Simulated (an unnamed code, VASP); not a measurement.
# Cross-check of TiO2 between VASP and the unnamed code, part 2 of 2

Wanted: the spread between two codes on one cell, functional and k mesh. The cell is taken from a series of runs on this material, whose earlier steps may have relaxed, scaled, displaced or heated it; both programs get it as it stands.

VASP 6.6.1 and the unnamed code.

So far: Set-up; VASP: zone-centre phonons, PBE, pair 1.

## (3) the unnamed code: zone-centre phonons, PBE, pair 1

Level of this step: the unnamed code beside VASP: Kohn-Sham DFT, plane waves, PBE (unnamed code).

The unnamed code runs on its PAW soft_1 files.

The same cell, functional and mesh now go to the unnamed code, which takes its cutoff from its data sets.

input.yaml reads:

```yaml
crystal:
  lattice:
    - [2.9892727574, 0.0, 0.0]
    - [-1.4946363787, 2.6146740082, 0.0]
    - [0.0, 0.0, 28.308]
  atoms:
    - { symbol: Ti, position: [0.0, 0.0, 0.3532570298] }
    - { symbol: O, position: [0.3332518339, 0.6665036678, 0.387128544] }
    - { symbol: O, position: [0.6667481661, 0.3334963322, 0.3193855156] }
  periodic: [true, true, false]
kpoints:
  mp_grid: { grid: [9, 9, 1] }
hamiltonian:
  xc: pbe
  pseudopotentials: { kind: paw, paw: { folder: soft_1 } }
scf:
  occupations: { method: fixed }
output:
  eigenvalues: true
phonons:
  method: dfpt
```

Run with:

```
dft run input.yaml --threads 4 --pin off --max-ram 16384MiB --backend cpu --events-out ev --progress --plain --runs-dir out
```

Numbers of over 12 decimals in the logs are rounded to 6 here.

The log of the run:

```text
Warning: crystal.symmetry: narrowed to the stabiliser of the run's FFT grids — unitary ops 4 → 2. A phonons.method: dfpt run fills in the rows of the dynamical matrix that it does not solve by its symmetry operations, which is exact only for operations that map its FFT grids onto themselves: filled in by any other, the frequencies could depend on the order in which like atoms are typed, or, by more than the grids' own error, on where the crystal sits among the grids' points. Excluded: 2 operations. The run can therefore solve more perturbations, solve them on more k-points, or both, and cost more. [rest of the remark cut]
Engine: dft, aarch64-unknown-linux-gnu
Pseudopotentials: kind: paw
Pseudopotential: Ti, paw, valence charge 12, recommended cutoff 420 eV (normal), soft_1/Ti.paw
Pseudopotential: O, paw, valence charge 6, recommended cutoff 420 eV (normal), soft_1/O.paw
Functional definition: PBE
  parameter kappa = 0.804
  parameter beta = 0.066725
  exchange = pbe_x(kappa = kappa, mu = beta*pi^2/3)
  correlation = pbe_c(beta = beta)
Crystal: 3 atoms, lattice volume = 221.255 Å³
Basis set: ecut = 420 eV, 4207 PW (Γ), exchange–correlation on 48×48×384 points (8 copies of the dense FFT grid, shifted against one another)
Bands: 16, of which v1, the nominal top of the filled ones, is band 12 counted from 1 (11 counted from 0)
Symmetry: 4 space group operations
k-points: 25 of 81 (irreducible under 2 space group operations, time reversal used)
Non-local potential: Ti, projectors of the file, l = 0: 3, l = 1: 2, l = 2: 3, l = 3: 1
Non-local potential: O, projectors of the file, l = 0: 2, l = 1: 2, l = 2: 1
PAW form: soft (Blöchl's): semilocal exchange-correlation on the pseudo side does not see the compensation charge
PAW one-centre angular grid: Ti, 590 points (default); XC on 64 Gauss nodes
PAW one-centre angular grid: O, 110 points (default); XC on 64 Gauss nodes
Initial density: superposition of atomic densities (neutral atoms: chi_scale 0, normalization atom)
Initial wavefunctions: pseudopotential atomic-orbital guess
Functional: x = pbe(κ = 0.804, μ = 0.219515), c = pbe(β = 0.066725)
SCF iter   1: F=—  HF=-3642.904107 eV  |F-HF|=—  |Δ(HF+E_count)|=         —  Δρ=9.00e-2  dr2=1.89e1  ethr=3.10e-3  ⟨swp⟩=6.5  Hψ=2364  notcnv=0  defer=47
preconditioner: auto → none  [insulator: Δε(μ)=6.557 eV  Ē_g=13.234 eV  n_scr=16 (ndim 8)  ℏωp=10.0 eV  f_vac=0.800  ε∞_Penn≈1.6]
SCF iter   2: F=—  HF=-3646.702743 eV  |F-HF|=—  |Δ(HF+E_count)|=    3.80e0  Δρ=2.31e-1  dr2=1.37e2  ethr=3.10e-3  ⟨swp⟩=5.8  Hψ=1709  notcnv=0  defer=44  recentre
SCF iter   3: F=—  HF=-3639.984539 eV  |F-HF|=—  |Δ(HF+E_count)|=    6.72e0  Δρ=5.32e-2  dr2=7.46e0  ethr=3.10e-3  ⟨swp⟩=5.1  Hψ=1546  notcnv=0  defer=47
SCF iter   4: F=—  HF=-3638.584553 eV  |F-HF|=—  |Δ(HF+E_count)|=    1.40e0  Δρ=2.12e-2  dr2=1.23e0  ethr=3.10e-3  ⟨swp⟩=3.4  Hψ=1199  notcnv=0  defer=41
SCF iter   5: F=—  HF=-3638.481578 eV  |F-HF|=—  |Δ(HF+E_count)|=   1.03e-1  Δρ=1.76e-2  dr2=8.77e-1  ethr=3.10e-3  ⟨swp⟩=3.8  Hψ=953  notcnv=0  defer=45
SCF iter   6: F=—  HF=-3638.406709 eV  |F-HF|=—  |Δ(HF+E_count)|=   7.49e-2  Δρ=1.31e-2  dr2=4.94e-1  ethr=3.10e-3  ⟨swp⟩=2.8  Hψ=828  notcnv=0  defer=33
SCF iter   7: F=—  HF=-3638.341032 eV  |F-HF|=—  |Δ(HF+E_count)|=   6.57e-2  Δρ=7.79e-3  dr2=1.71e-1  ethr=2.06e-3  ⟨swp⟩=2.2  Hψ=562  notcnv=0  defer=33
SCF iter   8: F=—  HF=-3638.322219 eV  |F-HF|=—  |Δ(HF+E_count)|=   1.88e-2  Δρ=1.02e-3  dr2=2.09e-3  ethr=7.14e-4  ⟨swp⟩=2.4  Hψ=743  notcnv=0  defer=31
SCF iter   9: F=—  HF=-3638.323359 eV  |F-HF|=—  |Δ(HF+E_count)|=   1.14e-3  Δρ=1.70e-3  dr2=8.56e-3  ethr=8.69e-6  ⟨swp⟩=3.7  Hψ=887  notcnv=0  defer=50
SCF iter  10: F=—  HF=-3638.321939 eV  |F-HF|=—  |Δ(HF+E_count)|=   1.42e-3  Δρ=5.76e-4  dr2=6.79e-4  ethr=8.69e-6  ⟨swp⟩=2.9  Hψ=685  notcnv=0  defer=50
SCF iter  11: F=—  HF=-3638.321805 eV  |F-HF|=—  |Δ(HF+E_count)|=   1.34e-4  Δρ=1.26e-4  dr2=3.82e-5  ethr=2.83e-6  ⟨swp⟩=3.1  Hψ=793  notcnv=0  defer=50
SCF iter  12: F=—  HF=-3638.321799 eV  |F-HF|=—  |Δ(HF+E_count)|=   5.96e-6  Δρ=3.69e-5  dr2=2.81e-6  ethr=1.59e-7  ⟨swp⟩=2.8  Hψ=677  notcnv=0  defer=50
SCF iter  13: F=—  HF=-3638.321872 eV  |F-HF|=—  |Δ(HF+E_count)|=   7.26e-5  Δρ=6.16e-6  dr2=5.13e-8  ethr=1.17e-8  ⟨swp⟩=2.9  Hψ=773  notcnv=0  defer=50
SCF iter  14: F=—  HF=-3638.321872 eV  |F-HF|=—  |Δ(HF+E_count)|=   1.47e-8  Δρ=8.70e-7  dr2=2.98e-9  ethr=2.14e-10  ⟨swp⟩=3.5  Hψ=863  notcnv=0  defer=50
SCF iter  15: F=—  HF=-3638.321872 eV  |F-HF|=—  |Δ(HF+E_count)|=  9.41e-11  Δρ=1.07e-6  dr2=2.07e-9  ethr=1.24e-11  ⟨swp⟩=3.2  Hψ=766  notcnv=0  defer=50
SCF iter  16: F=-3638.321872 eV  HF=-3638.321872 eV  |F-HF|=3.64e-12  |Δ(HF+E_count)|=  4.91e-10  Δρ=1.09e-7  dr2=1.98e-11  ethr=1.00e-12  ⟨swp⟩=15.9  Hψ=4499  notcnv=0
SCF 1 converged in 16 iterations: F = -3638.321872 eV  dr2 = 1.98e-11
  greatest PAW one-centre occupation: 0.999 electrons in one spin orbital (limit 2), on the Ti atom at site 0 (counted from 0), in its partial waves of l = 0
DFPT response loops at Γ: preconditioner auto → none (the input reference at scf.mixing.eps_inf says where Resta's filter doesn't serve); β = 0.50; Broyden in place of MSR1
SCF converged after 16 iterations
Free energy (F): -3638.321872 eV
Harris-Foulkes:  -3638.321872 eV  (|F-HF|=3.64e-12)
Internal energy: -3638.321872 eV  (E = F + TS)
E sigma→0 (E₀):  -3638.321872 eV
Fermi energy:    -8.286354 eV
--- Per-component energies (eV) ---
  E_band       = -597.328443
  E_kinetic    = 614.396057
  E_local      = -42464.336110  (includes V_loc(G=0)·N_el)
  E_nonlocal   = 161.328347
  E_hartree    = 20837.870007
  E_xc         = -259.903581
  E_vxc        = -328.855695  (∫ρ·V_xc dr)
  E_paw        = -1364.457629  (= ΣΔE_a)
  E_vpaw       = -255.602368  (= ΣTr[D̂ρ^β])
  E_aug_tail   = 0.001498  (compensation charges beyond the density's cutoff)
  E_ewald      = 18836.779539
  E_smearing   = -0.000000  (= −TS)
  E_closure    = 0.000000  (closes the sum)
  Σ components = -3638.321872   (vs F -3638.321872, Δ=0.00e0)
--- Band table (eV; the first three rows and the last of 25) ---
  k-point 0: bands = [... 8 lower, -11.8505, -8.8865, -8.4659, -8.4235, -5.6007, -5.5612, -3.8809, -1.4338]
  k-point 1: bands = [... 8 lower, -11.6899, -9.0699, -8.6725, -8.6315, -5.4346, -5.2962, -3.9318, -1.8312]
  k-point 2: bands = [... 8 lower, -11.3105, -10.0874, -9.1241, -8.3205, -5.2188, -4.8389, -4.1126, -2.3645]
  k-point 24: bands = [... 8 lower, -10.8138, -10.0634, -9.9649, -8.5601, -4.9617, -4.4896, -4.4856, -2.1198]
--- Phonons (Γ-DFPT): 9 representative perturbations + reference, on 25 of 81 k-points (Σ response iterations 44) ---
  ASR residual: 9.163e-5 → 0.000e0 eV/Å²; symmetrization residual: 5.682e-6 eV/Å²
  The last average, over the group as it would stand without the narrowing to the FFT grids, took up to 2.095e-6 eV/Å² of the zone centre's force constants
  ASR residual per site (eV/Å²): 4.99e-5 9.16e-5 9.10e-5
  Γ frequencies (cm⁻¹): 0.00 0.00 0.00 57.58 95.39 473.97 480.73 572.67 610.95
  non-analytic LO–TO correction: not included (Born effective charges unavailable; polar crystals: no LO–TO splitting at Γ)
```

Run time: 27 s. Hardware: 4 threads of Arm Neoverse V1, shared host; peak memory 0.77 GiB.

## (4) Comparison

Known differences besides the potentials themselves: fixed occupations in the unnamed code, narrow Gaussian smearing in VASP; the unnamed code cuts the interaction across the vacuum, VASP repeats the sheet with a dipole correction (LDIPOL); the cutoff is 420 eV in the unnamed code and 600 eV in VASP. Total energies have different zeros and are not compared.

The two programs side by side:

```csv
quantity,unnamed code,VASP,difference
frequency 1 of the sorted lists (cm⁻¹),0.0,-379.9,+379.9
```

That frequency is where the two lists differ most. Here are all the zone-centre modes by rising frequency (cm⁻¹; imaginary ones negative). Three are rigid translations and should lie at zero:

| program | modes |
| --- | --- |
| unnamed code | 0.0, 0.0, 0.0, 57.6, 95.4, 474.0, 480.7, 572.7, 611.0 |
| VASP | -379.9, -0.8, -0.3, 97.1, 122.8, 478.6, 485.5, 574.9, 649.3 |

Not compared: the zone-centre modes one by one (VASP has an acoustic mode far from zero). Where the cell holds vacuum, a pressure given here is an average over it and none of the material.

## (5) the unnamed code: zone-centre phonons, PBE, pair 2

Second derivatives magnify differences that forces hide, and they need a tight electronic threshold.

The cell is taken from a series of runs on this material, whose earlier steps may have relaxed, scaled, displaced or heated it; both programs get it as it stands.

input.yaml, the sections that differ from step 3:

```yaml
crystal:
  lattice:
    - [3.019165485, 0.0, 0.0]
    - [-1.5095827425, 2.6146740082, 0.0]
    - [0.0, 0.0, 28.308]
  atoms:
    - { symbol: Ti, position: [0.0, 0.0, 0.3532570298] }
    - { symbol: O, position: [0.3333333333, 0.6666666667, 0.3869089106] }
    - { symbol: O, position: [0.6666666667, 0.3333333333, 0.319605149] }
  periodic: [true, true, false]
# kpoints, hamiltonian, scf, output, phonons: as in step 3
```

The log of the run:

```text
[...]
Crystal: 3 atoms, lattice volume = 223.467 Å³
Basis set: ecut = 420 eV, 4295 PW (Γ), exchange–correlation on 48×48×384 points (8 copies of the dense FFT grid, shifted against one another)
Bands: 16, of which v1, the nominal top of the filled ones, is band 12 counted from 1 (11 counted from 0)
Symmetry: 12 space group operations
[...]
k-point 2: bands = [... 8 lower, -11.2469, -10.0267, -9.1376, -8.2756, -5.1974, -4.8513, -4.1318, -2.3546]
  k-point 24: bands = [... 8 lower, -10.7882, -9.9801, -9.9332, -8.5012, -4.9577, -4.5753, -4.4693, -2.1717]
[...]
ASR residual: 1.578e-5 → 0.000e0 eV/Å²; symmetrization residual: 8.036e-6 eV/Å²
[...]
ASR residual per site (eV/Å²): 1.58e-5 1.29e-5 1.50e-5
  Γ frequencies (cm⁻¹): 0.00 0.00 0.00 16.33 16.33 474.26 474.26 567.87 604.10
[...]
[key lines of the parts left out:]
SCF converged after 16 iterations
Free energy (F): -3638.316199 eV
Fermi energy:    -8.247454 eV
```

It took 18 s on 4 threads of Arm Neoverse V1, shared host; peak memory 0.78 GiB.

## (6) VASP: zone-centre phonons, PBE, pair 2

The same cell, functional and mesh now go to VASP, with its own data sets.

INCAR reads:

```
SYSTEM = TiO2
PREC = Accurate
ENCUT = 600
EDIFF = 1E-08
NELM = 120
ISMEAR = 0
SIGMA = 0.01
LREAL = .FALSE.
ALGO = Normal
GGA = PE
NBANDS = 18
LASPH = .TRUE.
LORBIT = 11
LWAVE = .FALSE.
LCHARG = .FALSE.
ISIF = 2
LDIPOL = .TRUE.
IDIPOL = 3
DIPOL = 0.5 0.5 0.353
LVHAR = .TRUE.
IBRION = 8
GGA_COMPAT = .FALSE.
EFERMI = MIDGAP
NELMDL = -8
KPAR = 2
```

POSCAR reads:

```
TiO2
1.0
    3.0191654850      0.0000000000      0.0000000000
   -1.5095827425      2.6146740082      0.0000000000
    0.0000000000      0.0000000000     28.3080000000
Ti O
1 2
Direct
    0.0000000000      0.0000000000      0.3532570298
    0.3333333333      0.6666666667      0.3869089106
    0.6666666667      0.3333333333      0.3196051490
```

KPOINTS reads:

```
Automatic mesh
0
Gamma
9 9 1
0 0 0
```

The projector-augmented-wave data sets are Ti_sv and O (PBE family, release 64).

Run with:

```
mpirun -np 2 vasp_std
```

The log of the run:

```text
[... set-up lines as in an earlier step ...]
 entering main loop
       N       E                     dE             d eps       ncg     rms          rms(c)
DAV:   1     0.241435587706E+03    0.24144E+03   -0.12184E+04   528   0.117E+03
DAV:   2     0.287092131993E+01   -0.23856E+03   -0.22988E+03   608   0.305E+02
DAV:   3    -0.335513205129E+02   -0.36422E+02   -0.36309E+02   658   0.124E+02
DAV:   4    -0.349682933501E+02   -0.14170E+01   -0.14152E+01   624   0.236E+01
[...]
DAV:  29    -0.264949824133E+02   -0.49143E-07   -0.13516E-10   352   0.140E-04    0.284E-05
DAV:  30    -0.264949824376E+02   -0.24355E-07   -0.22161E-12   322   0.125E-04    0.141E-05
DAV:  31    -0.264949824419E+02   -0.42642E-08    0.19641E-10   322   0.626E-05
   1 F= -.26494982E+02 E0= -.26494982E+02  d E =0.000000E+00
 Linear response reoptimize wavefunctions to high precision
DAV:   1    -0.264949824480E+02   -0.60668E-08    0.20555E-10   318   0.356E-05
DAV:   2    -0.264949824479E+02    0.54570E-10    0.21753E-10   308   0.989E-06
 Linear response DOF=           4
 Linear response progress:
[...]
RMM:  14    -0.361079269194E+00    0.19697E-07   -0.24405E-07  3742   0.473E-04    0.190E-05
RMM:  15    -0.361079269112E+00    0.81492E-10    0.13343E-07  3909   0.280E-04    0.230E-05
RMM:  16    -0.361079262972E+00    0.61398E-08   -0.38012E-08  3739   0.169E-04    0.416E-05
 first order change of Fermi-energy  -0.30224E+00
 force on displaced ion       2 direction 1 :  -6.847   0.004  -0.002
 Linear response progress:
  Degree of freedom:   4/  4
       N       E                     dE             d eps       ncg     rms          rms(c)
RMM:   1    -0.422831182008E+00   -0.42283E+00    0.72046E-02   910   0.475E+00
RMM:   2    -0.389640832477E+00    0.33190E-01   -0.19412E-02   844   0.104E+00    0.325E-01
RMM:   3    -0.390413360807E+00   -0.77253E-03   -0.83754E-03   848   0.546E-01    0.224E-01
RMM:   4    -0.390223663108E+00    0.18970E-03   -0.21264E-03   856   0.304E-01    0.101E-01
[...]
RMM:  25    -0.391171984319E+00   -0.30974E-07    0.94310E-08   993   0.205E-05    0.409E-07
RMM:  26    -0.391171996712E+00   -0.12393E-07    0.80171E-08   967   0.168E-05    0.268E-07
RMM:  27    -0.391172004874E+00   -0.81619E-08    0.46630E-08   916   0.151E-05    0.131E-07
 first order change of Fermi-energy  -0.18400E+01
 force on displaced ion       2 direction 3 :   0.000  -0.000  -7.253
 Linear response finished
```

Parts of OUTCAR (step 6):

```text
  Total       -0.8087715     -0.8087715      0.0138101     -0.0000000      0.0000000     -0.0000000
  in kB       -5.7985949     -5.7985949      0.0990135     -0.0000000      0.0000000     -0.0000000
  external PRESSURE =      -3.8327254 kB  Pullay stress =       0.0000000 kB

 POSITION                                       TOTAL-FORCE (eV/Angst)
 -----------------------------------------------------------------------------------
      0.00000      0.00000     10.00000         0.000000     -0.000000      0.000000
     -0.00000      1.74312     10.95262         0.000000      0.000000      0.051689
      1.50958      0.87156      9.04738        -0.000000      0.000000     -0.051689
 -----------------------------------------------------------------------------------
    total drift:                                0.000000      0.000000      0.000007

[... 2 further parts left out ...]
```

## (7) Differences

The two programs side by side:

```
                              quantity  unnamed   VASP  difference
frequency 1 of the sorted lists (cm⁻¹)     0.0  -379.9      +379.9
```

That frequency is where the two lists differ most. Here are all the zone-centre modes by rising frequency (cm⁻¹; imaginary ones negative). Three are rigid translations and should lie at zero:

| program | modes |
| --- | --- |
| unnamed code | 0.0, 0.0, 0.0, 16.3, 16.3, 474.3, 474.3, 567.9, 604.1 |
| VASP | -379.9, -0.1, -0.1, 76.3, 76.3, 478.8, 478.8, 569.7, 643.2 |

Not compared: the zone-centre modes one by one (VASP has an acoustic mode far from zero). Where the cell holds vacuum, a pressure given here is an average over it and none of the material.

## (8) Outcome

| Property | Result |
| --- | --- |
| difference in frequency 1 of the sorted lists (zone-centre phonons, PBE, pair 1) | 380 cm⁻¹ |
| difference in frequency 1 of the sorted lists (zone-centre phonons, PBE, pair 2) | 380 cm⁻¹ |

In words: The difference in frequency 1 of the sorted lists is 380 cm⁻¹ (zone-centre phonons, PBE, pair 1). What causes the difference of the zone-centre phonons, PBE, pair 1 pair stays open here. What causes the difference of the zone-centre phonons, PBE, pair 2 pair stays open here. Such differences can come from data sets, numerical settings and the points named under the comparisons, not from the functional's error against experiment.

## Rerun: the dipole correction in a response run

The input of VASP's phonon run in step 6 combines linear response (IBRION = 8) with the dipole correction (LDIPOL). VASP doesn't warn of that, but in this version the combination can spoil the modes that move atoms along the normal. The modes show it: a free slab can be moved in any direction at no cost, so three of them must be zero, yet only two lie within 10 cm⁻¹ of zero.

The rerun leaves the dipole correction out. Changes to INCAR:

```diff
-LDIPOL = .TRUE.
-IDIPOL = 3
-DIPOL = 0.5 0.5 0.353
-LVHAR = .TRUE.
-KPAR = 2
+KPAR = 4
```

KPAR shares the k points among the ranks. Before and after:

| run | LDIPOL |
| --- | --- |
| first run | on |
| rerun | off |
| finite displacements | on |

The modes in cm⁻¹, with imaginary ones negative and each column sorted, so that a row need not be the same vibration throughout:

| no. | first run | rerun | finite displacements | unnamed code, unchanged |
| --- | --- | --- | --- | --- |
| 1 | -379.9 | 0.0 | -0.1 | 0.0 |
| 2 | -0.1 | 0.0 | -0.1 | 0.0 |
| 3 | -0.1 | 0.0 | -0.1 | 0.0 |
| 4 | 76.3 | 75.9 | 77.4 | 16.3 |
| 5 | 76.3 | 75.9 | 77.4 | 16.3 |
| 6 | 478.8 | 479.0 | 478.5 | 474.3 |
| 7 | 478.8 | 479.0 | 478.5 | 474.3 |
| 8 | 569.7 | 568.2 | 568.0 | 567.9 |
| 9 | 643.2 | 601.8 | 604.9 | 604.1 |

Finite displacements (IBRION = 6) are an independent check, and do work with the dipole correction. Row by row, the rerun and that check differ by at most 3.2 cm⁻¹. Differences are taken before rounding. The first run was on 2 MPI ranks of Intel Xeon Platinum 8488C (Sapphire Rapids), shared host. The new runs used another build of VASP 6.6.1, on 4 MPI ranks of AMD EPYC (Zen 3) in a virtual machine, shared host.

Other runs of this study shared this setting, and were rerun too (modes are numbered from the lowest):

| run | quantity | first | rerun |
| --- | --- | --- | --- |
| PBE phonon run, first cell vector 2.989 Å | mode 1 (cm⁻¹) | -379.9 | -1.3 |
|  | mode 9 (cm⁻¹) | 649.3 | 609.2 |

Row by row, the first run and the rerun differ most at no. 1 (-379.9 against 0.0 cm⁻¹) and no. 9 (643.2 against 601.8 cm⁻¹). Row by row, the rerun and the unnamed code differ most at no. 4 (75.9 against 16.3 cm⁻¹) and no. 5 (75.9 against 16.3 cm⁻¹). The new values replace the first ones. The other numbers above are still those of the first settings.

[Lines on the potential files, build, host, timing and source positions are cut from VASP's logs without a mark.]

[Logs are printed without paths, hosts, clocks, repeated set-up lines and the standing remarks that a program may print on its own settings, such as how far it seeks lower states.]

[Hosts, paths, dates, database ids (printed as entryN), source tags and the programs' standing remarks are cut or masked in the printed files.]

[VASP runs that did not converge can be left out without a line of their own.]
